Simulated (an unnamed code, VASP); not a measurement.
## Ge2MoN4 in two plane-wave programs

Aim: how closely do two programs agree when they are given the same cell, functional and k mesh? The cell is taken from a series of runs on this material, whose earlier steps may have relaxed, scaled, displaced or heated it; both programs get it as it stands.

Method: plane waves, with VASP 6.6.1 beside it; G0W0 gap at LDA, in the unnamed code.

### 1. Starting point

The cell holds 7 atoms: 1 Mo, 4 N and 2 Ge. Its edges and angles: a = 2.974 Å, b = 2.974 Å, c = 37.700 Å, α = 90.0°, β = 90.0°, γ = 120.0°. Vacuum lies along c.

Structure file:

```xyz
7
Lattice="2.9743 0.0000 0.0000 -1.4872 2.5759 0.0000 0.0000 0.0000 37.7000" Properties=species:S:1:pos:R:3
Mo    0.0000    0.0000   18.8500
N     0.0000    1.7172   20.0456
N     0.0000    1.7172   17.6544
N     1.4872    0.8586   22.4851
N     1.4872    0.8586   15.2149
Ge    0.0000    1.7172   21.8912
Ge    0.0000    1.7172   15.8088
```

### 2. VASP: G0W0 gap, LDA

Quasiparticle shifts depend on high empty states and on the cores, so they are the hardest test of two PAW sets.

Lines of VASP's logs that name or quote its potential files are left out.

The run reads the wave functions of an earlier VASP run, which isn't shown here.

File INCAR:

```
SYSTEM = Ge2MoN4
PREC = Accurate
ENCUT = 450
ISMEAR = 0
SIGMA = 0.01
LREAL = .FALSE.
GGA = CA
NBANDS = 662
LASPH = .TRUE.
ALGO = EVGW0
NELMGW = 1
ENCUTGW = 97.5
NOMEGA = 64
PRECFOCK = Fast
NBANDSGW = 39
LWAVE = .FALSE.
LCHARG = .FALSE.
```

File POSCAR:

```
Ge2MoN4
1.0
    2.9743497379      0.0000000000      0.0000000000
   -1.4871748689      2.5758624327      0.0000000000
    0.0000000000      0.0000000000     37.7000000000
Mo N Ge
1 4 2
Direct
    0.0000000000      0.0000000000      0.5000000000
    0.3333333333      0.6666666667      0.5317146755
    0.3333333333      0.6666666667      0.4682853245
    0.6666666667      0.3333333333      0.5964224723
    0.6666666667      0.3333333333      0.4035775277
    0.3333333333      0.6666666667      0.5806690192
    0.3333333333      0.6666666667      0.4193309808
```

File KPOINTS:

```
Automatic mesh
0
Gamma
6 6 1
0 0 0
```

The projector-augmented-wave data sets are Mo_sv_GW, N_GW and Ge_d_GW (LDA family, release 64).

Launch:

```sh
> export OMP_NUM_THREADS=3
> mpirun -np 1 vasp_std
```

Numbers of over 12 decimals in the logs are rounded to 6 here.

The program printed:

```text
[banner, memory and clock lines left out]
running    1 mpi-ranks, on    1 nodes
 distrk:  each k-point on    1 cores,    1 groups
 distr:  one band on    1 cores,    1 groups
 Offloading initialized ...    1 GPUs detected
 POSCAR found type information on POSCAR MoN Ge
 POSCAR found :  3 types and       7 ions
|                                                                             |
|           W    W    AA    RRRRR   N    N  II  N    N   GGGG   !!!           |
|           W    W   A  A   R    R  NN   N  II  NN   N  G    G  !!!           |
|           W    W  A    A  R    R  N N  N  II  N N  N  G       !!!           |
|           W WW W  AAAAAA  RRRRR   N  N N  II  N  N N  G  GGG   !            |
|           WW  WW  A    A  R   R   N   NN  II  N   NN  G    G                |
|           W    W  A    A  R    R  N    N  II  N    N   GGGG   !!!           |
|                                                                             |
|     The default for ENCUTGWSOFT is different in this version of VASP.       |
|     please manually set ENCUTGWSOFT =97.5 in the INCAR file.                |
|                                                                             |

 LDA part: xc-table for (Slater(with rela. corr.)+CA(PZ))
 , standard interpolation
 found WAVECAR, reading the header
 POSCAR, INCAR and KPOINTS ok, starting setup
 FFT: planning ... GRIDC
 FFT: planning ... GRID_SOFT
 FFT: planning ... GRID
 reading WAVECAR
 the WAVECAR file was read successfully
 initial charge from wavefunction

 The Fermi energy was updated, please check that it is located mid-gap
 values below the HOMO (VB) or above the LUMO (CB) will cause erroneous energies
 E-fermi :  -1.8991

 calculate exact exchange contribution
 the WAVEDER file was read successfully
|                                                                             |
|           W    W    AA    RRRRR   N    N  II  N    N   GGGG   !!!           |
|           W    W   A  A   R    R  NN   N  II  NN   N  G    G  !!!           |
|           W    W  A    A  R    R  N N  N  II  N N  N  G       !!!           |
|           W WW W  AAAAAA  RRRRR   N  N N  II  N  N N  G  GGG   !            |
|           WW  WW  A    A  R   R   N   NN  II  N   NN  G    G                |
|           W    W  A    A  R    R  N    N  II  N    N   GGGG   !!!           |
|                                                                             |
|     Automatic setting of frequency mesh for GW failed. Frequency mesh       |
|     properly not suitable for determining QP energies. Consider             |
|     increasing number of kpoints.                                           |
|                                                                             |

energies w=
    0.000    0.000    0.670    0.000    1.338    0.000    2.003    0.000
    2.664    0.000    3.319    0.000    3.968    0.000    4.610    0.000
    5.243    0.000    5.869    0.000    6.486    0.000    7.094    0.000
    7.695    0.000    8.287    0.000    8.872    0.000    9.450    0.000
   10.022    0.000   10.588    0.000   11.151    0.000   11.710    0.000
   12.266    0.000   12.821    0.000   13.376    0.000   13.932    0.000
   14.491    0.000   15.053    0.000   15.621    0.000   16.195    0.000
   16.779    0.000   17.372    0.000   17.977    0.000   18.597    0.000
   19.233    0.000   19.889    0.000   20.566    0.000   21.269    0.000
   22.000    0.000   22.764    0.000   23.564    0.000   24.407    0.000
   25.298    0.000   26.243    0.000   27.251    0.000   28.331    0.000
   29.494    0.000   30.752    0.000   32.123    0.000   33.623    0.000
   35.277    0.000   37.112    0.000   39.164    0.000   41.478    0.000
   44.112    0.000   47.139    0.000   50.658    0.000   54.803    0.000
   59.761    0.000   65.796    0.000   73.300    0.000   82.881    0.000
   95.525    0.000  112.961    0.000  138.507    0.000  179.451    0.000
 responsefunction array rank=     679
 LDA part: xc-table for (Slater(with rela. corr.)+CA(PZ))
 , standard interpolation

 allocating  64 responsefunctions rank=   679
 shmem allocating  64 responsefunctions rank=   679
 response function shared by NCSHMEM nodes    1
 Doing            64  frequencies on each core in blocks of            64
NQ=   1    0.0000    0.0000    0.0000,
|.........|.........|.........|.........|.........|.........|.........|.........
 performed       1769000 updates of chi_q(r,r)
 total number of BLAS operations       6527.77 Gflops
NQ=   2    0.1667    0.0000    0.0000,
|.........|.........|.........|.........|.........|.........|.........|.........
 performed       4571000 updates of chi_q(r,r)
 total number of BLAS operations      15942.23 Gflops
NQ=   3    0.3333    0.0000    0.0000,
|.........|.........|.........|.........|.........|.........|.........|.........
 performed       7373000 updates of chi_q(r,r)
 total number of BLAS operations      25011.24 Gflops
NQ=   4    0.5000    0.0000    0.0000,
|.........|.........|.........|.........|.........|.........|.........|.........
 performed       9710000 updates of chi_q(r,r)
 total number of BLAS operations      32247.02 Gflops
NQ=   5    0.1667    0.1667    0.0000,
|.........|.........|.........|.........|.........|.........|.........|.........
 performed      12667000 updates of chi_q(r,r)
 total number of BLAS operations      42397.65 Gflops
NQ=   6    0.3333    0.1667    0.0000,
|.........|.........|.........|.........|.........|.........|.........|.........
 performed      15934000 updates of chi_q(r,r)
 total number of BLAS operations      52477.66 Gflops
NQ=   7    0.3333    0.3333    0.0000,
|.........|.........|.........|.........|.........|.........|.........|.........
 performed      17962000 updates of chi_q(r,r)
 total number of BLAS operations      57860.45 Gflops
 resolving degeneracies of screened two electron integrals

 calculate QP shifts <psi_nk| G(iteration)W_0 |psi_nk>: iteration 1
 entering main loop
```

Parts of OUTCAR (step 2):

```text
ion  position               nearest neighbor table
   1  0.000  0.000  0.500-   2 2.09   3 2.09   2 2.09   3 2.09   2 2.09   3 2.09
   2  0.333  0.667  0.532-   6 1.85   1 2.09   1 2.09   1 2.09
   3  0.333  0.667  0.468-   7 1.85   1 2.09   1 2.09   1 2.09
   4  0.667  0.333  0.596-   6 1.82   6 1.82   6 1.82
   5  0.667  0.333  0.404-   7 1.82   7 1.82   7 1.82
   6  0.333  0.667  0.581-   4 1.82   4 1.82   4 1.82   2 1.85
   7  0.333  0.667  0.419-   5 1.82   5 1.82   5 1.82   3 1.85

  LATTYP: Found a hexagonal cell.
 ALAT       =     2.9743497379
 C/A-ratio  =    12.6750393606

 Subroutine GETGRP returns: Found 12 space group operations
 (whereof 12 operations were pure point group operations)

The static configuration has the point symmetry D_3h.

 Found      7 irreducible k-points:

   k-points           NKPTS =      7   k-points in BZ     NKDIM =     36   number of bands    NBANDS=    662

   dimension x,y,z NGX =    24 NGY =   24 NGZ =  270
   dimension x,y,z NGXF=    48 NGYF=   48 NGZF=  540

   ENCUT  =  450.0 eV  33.07 Ry    5.75 a.u.   5.14  5.14 65.21*2*pi/ulx,y,z

   NELECT =      62.0000    total number of electrons

  energy-cutoff  :      450.00
  volume of cell :      288.84
      direct lattice vectors                 reciprocal lattice vectors
     2.974349738  0.000000000  0.000000000     0.336207941  0.194109745 -0.000000000
    -1.487174869  2.575862433  0.000000000     0.000000000  0.388219490  0.000000000
     0.000000000  0.000000000 37.700000000     0.000000000 -0.000000000  0.026525199

 k-points in reciprocal lattice and weights: Automatic mesh
   0.00000000  0.00000000  0.00000000       0.028
   0.16666667  0.00000000  0.00000000       0.167
   0.33333333  0.00000000  0.00000000       0.167
   0.50000000  0.00000000  0.00000000       0.083
   0.16666667  0.16666667  0.00000000       0.167
   0.33333333  0.16666667  0.00000000       0.333
   0.33333333  0.33333333  0.00000000       0.056

 E-fermi :  -1.8991

 QP shifts <psi_nk| G(iteration)W_0 |psi_nk>: iteration 1
 for sc-GW calculations column KS-energies equals QP-energies in previous step
 and V_xc(KS)=  KS-energies - (<T + V_ion + V_H > + <T+V_H+V_ion>^1  + <V_x>^1)
 k-point   1 :       0.0000    0.0000    0.0000
  band No.  KS-energies  QP-energies   sigma(KS)   V_xc(KS)     V^pw_x(r,r')   Z            occupation Imag(sigma)
    ...
     28      -5.1900      -5.4370     -18.2827     -17.9646     -20.7956       0.7765       2.0000       0.1631
     29      -5.1900      -5.4370     -18.2827     -17.9646     -20.7956       0.7765       2.0000       0.1631
     30      -4.3953      -4.8269     -17.1833     -16.6301     -19.9328       0.7804       2.0000       0.1750
     31      -2.4078      -2.3212     -17.0117     -17.1223     -17.4673       0.7826       2.0000       0.0564
     32      -0.0783       1.3458     -13.6043     -15.3685     -10.2358       0.8071       0.0000      -0.1430
     33      -0.0100       1.5066     -13.1664     -15.0373      -9.6894       0.8106       0.0000      -0.1457
     34       0.3318       1.7275     -16.4905     -18.2899     -12.2477       0.7757       0.0000      -0.2053
     35       0.3318       1.7275     -16.4905     -18.2899     -12.2477       0.7757       0.0000      -0.2053
    ...

 k-point   2 :       0.1667    0.0000    0.0000
  band No.  KS-energies  QP-energies   sigma(KS)   V_xc(KS)     V^pw_x(r,r')   Z            occupation Imag(sigma)
    ...
     28      -5.6581      -5.9286     -17.3284     -16.9754     -20.1923       0.7662       2.0000       0.2089
     29      -5.6214      -5.8863     -18.0836     -17.7418     -20.7272       0.7748       2.0000       0.1806
     30      -4.2736      -4.6621     -17.6490     -17.1505     -20.4858       0.7795       2.0000       0.1717
     31      -2.8716      -2.8831     -17.3452     -17.3305     -18.3291       0.7783       2.0000       0.0940
     32      -0.2230       1.0906     -14.7234     -16.3823     -11.2534       0.7919       0.0000      -0.1581
     33       0.1091       1.4551     -15.2343     -16.9417     -11.1008       0.7883       0.0000      -0.1889
     34       0.2643       1.5739     -16.6122     -18.3149     -12.8906       0.7691       0.0000      -0.1938
     35       1.0099       2.4438     -16.7909     -18.6593     -12.3143       0.7674       0.0000      -0.2409
    ...

 k-point   3 :       0.3333    0.0000    0.0000
  band No.  KS-energies  QP-energies   sigma(KS)   V_xc(KS)     V^pw_x(r,r')   Z            occupation Imag(sigma)
    ...
     28      -5.5752      -6.2559     -16.7811     -15.8919     -20.0233       0.7654       2.0000       0.2548
     29      -5.3099      -5.4683     -17.7810     -17.5742     -20.6482       0.7656       2.0000       0.2006
     30      -4.5112      -4.9885     -17.4699     -16.8520     -20.4983       0.7724       2.0000       0.1910
     31      -3.7036      -3.8069     -16.6758     -16.5427     -17.9045       0.7761       2.0000       0.1312
     32       0.0484       1.3452     -15.8289     -17.4924     -12.1253       0.7796       0.0000      -0.1888
     33       0.0944       1.4055     -17.0245     -18.7314     -13.0062       0.7681       0.0000      -0.2024
     34       0.3768       1.6307     -13.2952     -14.8524      -9.2533       0.8052       0.0000      -0.1801
     35       1.2435       2.6530     -12.5818     -14.3193      -8.5645       0.8112       0.0000      -0.1933
    ...

 k-point   4 :       0.5000    0.0000    0.0000
  band No.  KS-energies  QP-energies   sigma(KS)   V_xc(KS)     V^pw_x(r,r')   Z            occupation Imag(sigma)
    ...
     28      -5.3089      -6.0000     -16.7366     -15.8335     -19.9356       0.7653       2.0000       0.2365
     29      -4.7672      -4.9224     -17.7474     -17.5456     -20.6097       0.7688       2.0000       0.1804
     30      -4.4372      -4.9631     -17.4507     -16.7676     -20.6220       0.7699       2.0000       0.1972
     31      -3.5097      -3.6470     -16.6252     -16.4497     -17.8016       0.7829       2.0000       0.1145
     32      -0.0617       1.1089     -11.9427     -13.3682      -8.0527       0.8211       0.0000      -0.1600
     33       0.1363       1.4687     -17.5106     -19.2555     -13.1846       0.7636       0.0000      -0.2201
     34       0.1899       1.4916     -16.8033     -18.5001     -12.7807       0.7672       0.0000      -0.2229
     35       0.5715       1.8733     -12.1305     -13.7225      -8.2304       0.8177       0.0000      -0.1717
    ...

[... 3 further parts left out ...]
```

This run has no spin polarisation, so a moment on Mo, if there is one, isn't seen.

### Correction: the frequency grid was too coarse

Before these numbers are used, one warning in the log of VASP's run of step 2 needs an answer:

```text
 -----------------------------------------------------------------------------
|                                                                             |
|           W    W    AA    RRRRR   N    N  II  N    N   GGGG   !!!           |
|           W    W   A  A   R    R  NN   N  II  NN   N  G    G  !!!           |
|           W    W  A    A  R    R  N N  N  II  N N  N  G       !!!           |
|           W WW W  AAAAAA  RRRRR   N  N N  II  N  N N  G  GGG   !            |
|           WW  WW  A    A  R   R   N   NN  II  N   NN  G    G                |
|           W    W  A    A  R    R  N    N  II  N    N   GGGG   !!!           |
|                                                                             |
|     Automatic setting of frequency mesh for GW failed. Frequency mesh       |
|     properly not suitable for determining QP energies. Consider             |
|     increasing number of kpoints.                                           |
|                                                                             |
 -----------------------------------------------------------------------------
```

With NOMEGA = 64 and the range left to VASP, the grid reaches 179 eV, and near 10 eV its points lie 0.57 eV apart. Its first step, 0.67 eV, is too large beside a starting gap of 1.02 eV. The warning suggests more k points, but the grid itself can be refined on the same mesh. Unless CSHIFT is set, fewer frequencies also mean a wider broadening of the response, and a wide broadening shifts the quasiparticle levels.

The rerun takes more frequencies, sets the end of the grid's dense part (OMEGAMAX), and fixes CSHIFT so that grid and broadening can be tested one at a time. After a fresh ground state and empty bands, the GW step runs with these changes:

```diff
-NBANDS = 662
+NBANDS = 663
-NOMEGA = 64
+NOMEGA = 384
+MAXMEM = 1400
+OMEGAMAX = 30
+CSHIFT = 0.2
```

MAXMEM only caps each rank's memory. NBANDS is rounded up to a multiple of the ranks. Started by `mpirun -np 17 vasp_std`, it gives these band edges in OUTCAR:

```text
 k-point   1 :       0.0000    0.0000    0.0000
  band No.  KS-energies  QP-energies   sigma(KS)   V_xc(KS)     V^pw_x(r,r')   Z            occupation Imag(sigma)
    ...
     31      -2.4078      -2.2680     -16.9440     -17.1223     -17.4672       0.7838       2.0000      -0.0009
    ...
 k-point   7 :       0.3333    0.3333    0.0000
  band No.  KS-energies  QP-energies   sigma(KS)   V_xc(KS)     V^pw_x(r,r')   Z            occupation Imag(sigma)
    ...
     32      -1.3904      -0.2975     -16.8488     -18.2750     -13.9872       0.7663       0.0000      -0.0349
```

All runs of the test:

| run | NOMEGA | OMEGAMAX (eV) | CSHIFT (eV) | spacing near 10 eV (eV) | grid warning | gap (eV) |
| --- | --- | --- | --- | --- | --- | --- |
| first run | 64 | default | default | 0.57 | yes | 2.108 |
| the same again | 64 | default | default | 0.57 | yes | 2.108 |
| test | 192 | 30 | 0.4 | 0.29 | no | 1.991 |
| test | 192 | 30 | 0.2 | 0.29 | no | 1.963 |
| rerun | 384 | 30 | 0.2 | 0.15 | no | 1.970 |

Doubling the grid from 192 to 384 points moves the gap by 7 meV, and the warning is gone. Halving the broadening from 0.4 to 0.2 eV moves it by 28 meV. The rerun is thus converged in the frequency integration to about 0.03 eV. The first run was on 1 × NVIDIA H100 80GB HBM3 (shared with other runs) with 1 MPI rank × 3 threads of AMD EPYC 7R13 (Zen 3), shared host. The new runs used another build of VASP 6.6.1, on 17 MPI ranks of AMD EPYC (Zen 3) in a virtual machine, shared host.

The quasiparticle gap on this mesh is 1.97 eV, not 2.11 eV: the first grid put it 0.14 eV (7 %) too high. The smallest direct gap goes from 2.81 to 2.68 eV. Anything else that rests on VASP's first quasiparticle levels still carries the first grid's error. The reruns keep the bands, response cutoff and k mesh of the first, so they say nothing about convergence in those.

(Part 1 of 2 ends here.)

[Lines on the potential files, build, host, timing and source positions are cut from VASP's logs without a mark.]

[Logs are printed without paths, hosts, clocks, repeated set-up lines and the standing remarks that a program may print on its own settings, such as how far it seeks lower states.]

[Hosts, paths, dates, database ids (printed as entryN), source tags and the programs' standing remarks are cut or masked in the printed files.]
